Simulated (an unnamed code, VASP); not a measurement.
# ThTi2O6 (ThTi2O6 (C2/m)) in two plane-wave programs, part 2 of 2

Aim: how closely do two programs agree when they are given the same cell, functional and k mesh? The structure shown is the start of the unnamed-code relaxation below; VASP solves that cell, so the two are compared at the walk's first step.

VASP 6.6.1 and the unnamed code.

So far: Set-up; the unnamed code: relaxation, r2SCAN.

## 3. VASP: single point, r2SCAN, start cell

Level of this step: r2SCAN, no spin polarisation; plane waves and PAW (Th, Ti_sv, O) (VASP).

The same cell, functional and mesh now go to VASP, with its own data sets.

Lines of VASP's logs that name or quote its potential files are left out.

INCAR reads:

```
SYSTEM = ThTi2O6
PREC = Accurate
ENCUT = 800
EDIFF = 1E-06
NELM = 200
ISMEAR = 0
SIGMA = 0.01
LREAL = Auto
ALGO = Normal
METAGGA = R2SCAN
LASPH = .TRUE.
NBANDS = 344
LORBIT = 11
LWAVE = .FALSE.
LCHARG = .FALSE.
ISIF = 2
GGA_COMPAT = .FALSE.
EFERMI = MIDGAP
LMAXMIX = 6
LMIXTAU = .TRUE.
NCORE = 2
```

POSCAR reads:

```
ThTi2O6
1.0
    9.8220000000      0.0000000000      0.0000000000
    0.0000000000      7.6480000000      0.0000000000
   -6.7878400000      0.0000000000     12.3266500000
Th Ti O
8 16 48
Direct
    0.9993079143      0.0010591004      0.9999797187
    0.4998222589      0.2503661088      0.0011276381
    0.0002118861      0.9963258368      0.5005982972
    0.5029856977      0.2521051255      0.4974668706
    0.0001687437      0.4992154812      0.9999878312
    0.4996491353      0.7530857741      0.0016874009
    0.9955107498      0.4937369247      0.4975966706
    0.5006637660      0.7520005230      0.5016204727
    0.8180672984      0.0004184100      0.1945621884
    0.1741550934      0.0007845188      0.3026369695
    0.3213017409      0.2490062762      0.1937915005
    0.6774809890      0.2501046025      0.3022637943
    0.8139962468      0.0006145397      0.6936921224
    0.1797571097      0.0018043933      0.8034624168
    0.3196927241      0.2509152720      0.6974563243
    0.6771721100      0.2509544979      0.8034786418
    0.8235342678      0.4980125523      0.1971987523
    0.1790659019      0.4990847280      0.3037321576
    0.3236280476      0.7483002092      0.1961116767
    0.6786157792      0.7466134937      0.3048192331
    0.8213396636      0.4933446653      0.6982188997
    0.1783085013      0.5019482218      0.8024564663
    0.3208248110      0.7512160042      0.6967667614
    0.6780721208      0.7493854603      0.7985786893
    0.7968549520      0.2491239540      0.2040132558
    0.2022973184      0.2476856695      0.2950517781
    0.3045442532      0.0021705021      0.2063739946
    0.7007060377      0.0007845188      0.2938835775
    0.9732449565      0.9949267782      0.1560602435
    0.0238761275      0.0009937238      0.3405223641
    0.4767140224      0.2494900628      0.1570580815
    0.5248989173      0.2504837866      0.3412362645
    0.6622713818      0.0006537657      0.0592131682
    0.3400191322      0.9987447699      0.4409308287
    0.1636747689      0.2494900628      0.0572661672
    0.8358204261      0.2460512552      0.4397464031
    0.7939307502      0.2498953975      0.7042870528
    0.1994321695      0.2501961297      0.7910502854
    0.2950055633      0.9950052301      0.7038976526
    0.7025162342      0.9986532427      0.7924780861
    0.9734333922      0.9996861925      0.6584514041
    0.0235382274      0.9977641213      0.8411206613
    0.4725785251      0.2505099372      0.6576563787
    0.5235556798      0.2519482218      0.8425160121
    0.6559857465      0.9976333682      0.5556984258
    0.3416192579      0.9977902720      0.9427865641
    0.1640309921      0.2504053347      0.5594139527
    0.8412940848      0.2531119247      0.9423160388
    0.7945452151      0.7516736402      0.2069175323
    0.1994687733      0.7487839958      0.2941999651
    0.2992962617      0.5000653766      0.2075016326
    0.7020137170      0.4976072176      0.2931534521
    0.9739737003      0.5029680962      0.1563928561
    0.0302417412      0.5076229079      0.3445623912
    0.4776958666      0.7462866109      0.1587292573
    0.5244134555      0.7523012552      0.3432887281
    0.6620268902      0.4951359833      0.0572093797
    0.3438536051      0.5031119247      0.4430319673
    0.1588178760      0.7508498954      0.0573391797
    0.8385294431      0.7499346234      0.4407199036
    0.7962879495      0.7536741632      0.7039706652
    0.2015961740      0.7501961297      0.7971427760
    0.2953155818      0.5005491632      0.7057310786
    0.7036627779      0.5048640167      0.7956987503
    0.9727640711      0.5019351464      0.6567315532
    0.0263717598      0.5017782427      0.8442926505
    0.4761713737      0.7478164226      0.6569181408
    0.5267789522      0.7504184100      0.8411693364
    0.6625652584      0.5042756276      0.5604604657
    0.3373763761      0.5005753138      0.9423484888
    0.1608614435      0.7516997908      0.5586432648
    0.8396780090      0.7530988494      0.9431597393
```

KPOINTS reads:

```
Automatic mesh
0
Gamma
1 1 1
0 0 0
```

PAW data sets: Th, Ti_sv and O (PBE family, release 64).

Run with:

```bash
$ mpirun -np 8 vasp_gam
```

Numbers of over 12 decimals in the logs are rounded to 6 here.

What it wrote:

```text
[banner, memory and clock lines left out]
running    8 mpi-ranks, on    1 nodes
[...]
|                                                                             |
|               ----> ADVICE to this user running VASP <----                  |
|                                                                             |
|     You enforced a specific xc type in the INCAR file but a different       |
|     [... a line on the potential file left out ...]
|     I HOPE YOU KNOW WHAT YOU ARE DOING!                                     |
|                                                                             |

 LDA part: xc-table for (None), standard interpolation
 POSCAR, INCAR and KPOINTS ok, starting setup
[...]
entering main loop
       N       E                     dE             d eps       ncg     rms          rms(c)
DAV:   1     0.127383623902E+05    0.12738E+05   -0.40320E+05   688   0.277E+03
DAV:   2     0.247157428356E+04   -0.10267E+05   -0.99182E+04   704   0.750E+02
DAV:   3    -0.102457481451E+04   -0.34961E+04   -0.33504E+04   912   0.337E+02
DAV:   4    -0.165401774593E+04   -0.62944E+03   -0.62592E+03   976   0.153E+02
[...]
DAV:  24    -0.134012625252E+04   -0.69069E-05   -0.26859E-06   464   0.538E-03    0.590E-03
DAV:  25    -0.134012625639E+04   -0.38681E-05   -0.16815E-06   384   0.449E-03    0.366E-03
DAV:  26    -0.134012625669E+04   -0.29979E-06   -0.25488E-06   480   0.377E-03
   1 F= -.13401263E+04 E0= -.13401263E+04  d E =0.000000E+00
```

From OUTCAR (step 3):

```text
  FREE ENERGIE OF THE ION-ELECTRON SYSTEM (eV)
  ---------------------------------------------------
  free  energy   TOTEN  =     -1340.1262566913 eV

  energy  without entropy=    -1340.1262566913  energy(sigma->0) =    -1340.12625669
```

The run ends at a pressure of 2.18 GPa, with forces up to 2.9 eV/Å.

## 4. Differences

Known differences besides the potentials themselves: VASP keeps PBE cores, the unnamed code makes them for the functional; fixed occupations in the unnamed code, narrow Gaussian smearing in VASP; the cutoff is 500 eV in the unnamed code and 800 eV in VASP (PREC = Accurate, projectors in real space); in our runs with r2SCAN, forces from VASP's data set Ti_sv part from the unnamed code's all-electron ones, so neither program is the reference here. Total energies have different zeros and are not compared.

Forces on 8 of the 72 atoms, those with the largest forces and the largest differences (eV/Å; atoms numbered as in POSCAR):

| atom | unnamed code x, y, z | VASP x, y, z |
| --- | --- | --- |
| Ti9 | 1.785, -0.374, 1.499 | 1.756, -0.375, 1.667 |
| Ti11 | 1.302, -0.201, 1.165 | 1.248, -0.179, 1.317 |
| Ti13 | 2.388, -0.652, 1.312 | 2.366, -0.634, 1.460 |
| Ti14 | -2.410, -0.305, -0.660 | -2.359, -0.312, -0.783 |
| O30 | -1.532, 0.068, 1.466 | -1.689, 0.069, 1.526 |
| O33 | -1.107, 0.011, -1.816 | -1.169, 0.011, -1.966 |
| O62 | 2.095, 0.011, -0.643 | 2.102, 0.026, -0.644 |
| O64 | 1.998, -1.134, -0.504 | 2.005, -1.158, -0.500 |

The forces differ by 64 meV/Å r.m.s., which is 6.6 % of the r.m.s. force of 0.972 eV/Å (both taken over all components).

## 5. What came out

```json
{
  "r.m.s. force difference (single point, r2SCAN, start cell)": "6.6 % of the r.m.s. force"
}
```

**Reading.** The r.m.s. force difference is 6.6 % of the r.m.s. force (single point, r2SCAN, start cell), beyond the 3 % picked in this series as the mark of a large difference. What causes the difference of the single point, r2SCAN, start cell pair stays open here. 1 further run of this series is not shown here. Such differences can come from data sets, numerical settings and the points named under the comparisons, not from the functional's error against experiment.

## A check: projectors in real space

The input of VASP's single point in step 3 has LREAL = Auto at a cutoff of 800 eV. Projectors in real space are an approximation, made from tables in the data sets that end at a certain wave vector. This cutoff goes past that end. A repeat of the run shows the one line in which VASP says so:

```text
WARNING: PSMAXN for non-local potential too small
```

The rerun applies the projectors in reciprocal space. Changes to INCAR:

```diff
-LREAL = Auto
+LREAL = .FALSE.
```

Started by `mpirun -np 8 vasp_gam`, it ends with:

```text
DAV:  24    -0.134011619048E+04   -0.50832E-05   -0.16268E-06   392   0.425E-03    0.694E-03
DAV:  25    -0.134011619595E+04   -0.54704E-05   -0.31997E-06   552   0.568E-03    0.388E-03
DAV:  26    -0.134011619656E+04   -0.60883E-06   -0.24909E-06   424   0.392E-03
   1 F= -.13401162E+04 E0= -.13401162E+04  d E =0.000000E+00
```

The runs of the test:

| run | LREAL | energy (eV) | pressure (GPa) | largest force (eV/Å) |
| --- | --- | --- | --- | --- |
| first run | Auto | -1340.1263 | 2.18 | 2.851 |
| rerun | off | -1340.1162 | 2.18 | 2.846 |

The rerun's log has the line on PSMAXN too, since the cutoff is the same. The first run was on 8 MPI ranks of AMD EPYC 7R43 (Zen 3), shared host. The rerun used another build of VASP 6.6.1, on 8 MPI ranks of AMD EPYC (Zen 4) in a virtual machine, shared host.

The energy goes from -1340.1263 to -1340.1162 eV and the largest force goes from 2.851 to 2.846 eV/Å (-0.2 %). Single force components change by up to 0.011 eV/Å. The other numbers above are still those of the first settings.

The r.m.s. difference from the unnamed code's forces goes from 64 to 64 meV/Å.

[Lines on the potential files, build, host, timing and source positions are cut from VASP's logs without a mark.]

[Logs are printed without paths, hosts, clocks, repeated set-up lines and the standing remarks that a program may print on its own settings, such as how far it seeks lower states.]

[Hosts, paths, dates, database ids (printed as entryN), source tags and the programs' standing remarks are cut or masked in the printed files.]
